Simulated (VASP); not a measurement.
# Al5C: relaxation of cell and atoms with PBE

Crystal: Al5C.

```xyz
6
Lattice="0.0000 3.5384 3.5384 3.5384 0.0000 3.5384 3.5384 3.5384 0.0000" Properties=species:S:1:pos:R:3 pbc="T T T"
Al    1.7692    1.7692    1.7692
Al    4.4229    2.6538    2.6538
Al    4.4229    4.4229    4.4229
Al    2.6538    4.4229    2.6538
Al    2.6538    2.6538    4.4229
C     0.0000    0.0000    0.0000
```

The cell was built by a generator and needn't be a form met in nature.

The cell isn't the ideal one: species swapped into the HoCu5 type (F-43m, No. 216).

```yaml
Program: VASP 6.6.1
Task: relaxation of cell and atoms
Functional: PBE
Potentials_or_basis: VASP PAW PBE potentials, release 64 (Al, C)
Cutoff: 600 eV
k_mesh: 4 × 4 × 4
Occupations: gaussian, width 0.1 eV
Spin: no spin polarisation
Dipole_correction: no
Further_INCAR_settings: ALGO = Normal; EDIFF = 1e-06; IBRION = 2; EDIFFG = -0.04; NSW = 90; ISIF = 3
```

```json
{"Relaxed volume": "16.13 Å³/atom", "Relaxed cell": "a = 5.154 Å, b = 5.154 Å, c = 5.154 Å, α = 60.00°, β = 60.00°, γ = 60.00°", "Space group after relaxing (to 0.05 Å)": "F-43m (No. 216)", "Energy gained by relaxing": "30.0 meV/atom", "Ionic steps": "5", "Pressure after relaxing": "-0.1 GPa"}
```

The path:
```
step  energy change (eV)  largest force (eV/Å)  pressure (GPa)  volume (Å³)
   1              0.0000                0.1655            7.75        88.60
   2             -0.1750                0.0968           -1.02        98.08
   3             -0.1800                0.0646            0.06        96.57
   4             -0.1800                0.0682           -0.07        96.73
   5             -0.1802                0.0235           -0.11        96.80
```

Final structure:
```cif
data_structure
_symmetry_space_group_name_H-M 'P 1'
_symmetry_Int_Tables_number 1
_cell_length_a 5.1538
_cell_length_b 5.1538
_cell_length_c 5.1538
_cell_angle_alpha 60.000
_cell_angle_beta 60.000
_cell_angle_gamma 60.000
_cell_volume 96.80
loop_
_atom_site_label
_atom_site_type_symbol
_atom_site_fract_x
_atom_site_fract_y
_atom_site_fract_z
_atom_site_occupancy
Al1 Al 0.25000 0.25000 0.25000 1
Al2 Al 0.12596 0.62468 0.62468 1
Al3 Al 0.62468 0.62468 0.62468 1
Al4 Al 0.62468 0.12596 0.62468 1
Al5 Al 0.62468 0.62468 0.12596 1
C1 C 0.00000 0.00000 0.00000 1
```

Levels at points of the mesh, in eV from the Fermi level:
```
           k point  band 7  band 8  band 9  band 10  band 11  band 12
(0.00, 0.00, 0.00)   -2.48   -2.48   -2.48    -2.03    -0.85    -0.85
(0.50, 0.00, 0.00)   -3.52   -3.52   -0.65     0.37     0.73     0.73
(0.50, 0.50, 0.00)   -1.10    0.16    0.28     0.28     2.11     2.21
```

Wall time 100 s on 1 thread of AMD EPYC 7571, with other jobs on the host, peak memory 0.19 GiB.

Caveat: the k mesh is coarse (spacing up to 0.38 Å⁻¹), so the values aren't converged; the bands computed are all filled at some k points, so no gap is given.

Follow-up:

There is a warning in the output of the VASP run above:

```
Your highest band is occupied at some k-points! Unless you are
performing a calculation for an insulator or semiconductor, without
unoccupied bands, you have included TOO FEW BANDS!! Please increase
the parameter NBANDS in file INCAR to ensure that the highest band
is unoccupied at all k-points. It is always recommended to include
a few unoccupied bands to accelerate the convergence of
molecular-dynamics runs (even for insulators or semiconductors),
since the presence of unoccupied bands improves wavefunction
prediction and helps to suppress 'band-crossings'.
```

With 13 bands the highest one wasn't always empty. A run without an empty band can't tell whether further states should be occupied, and if they should, its results are off.

So the calculation was run again with this line in the INCAR, and nothing else changed:

```
NBANDS = 19
```

The warning no longer appears.

|  | first run | second run |
| --- | --- | --- |
| relaxed volume per atom (Å³) | 16.13 | 16.12 |
| relaxed length of the first cell vector (Å) | 5.154 | 5.153 |

Here the values hardly move, which could only be known by checking.

Both runs used VASP 6.6.1, the later one in a build with local bug fixes. The second took 54 s on one core of an Intel Xeon Platinum 8259CL, on a shared host.

The run was launched with:

```sh
cat potpaw_PBE.64/Al/POTCAR potpaw_PBE.64/C/POTCAR > POTCAR
mpirun -np 1 vasp_std > vasp.out
```
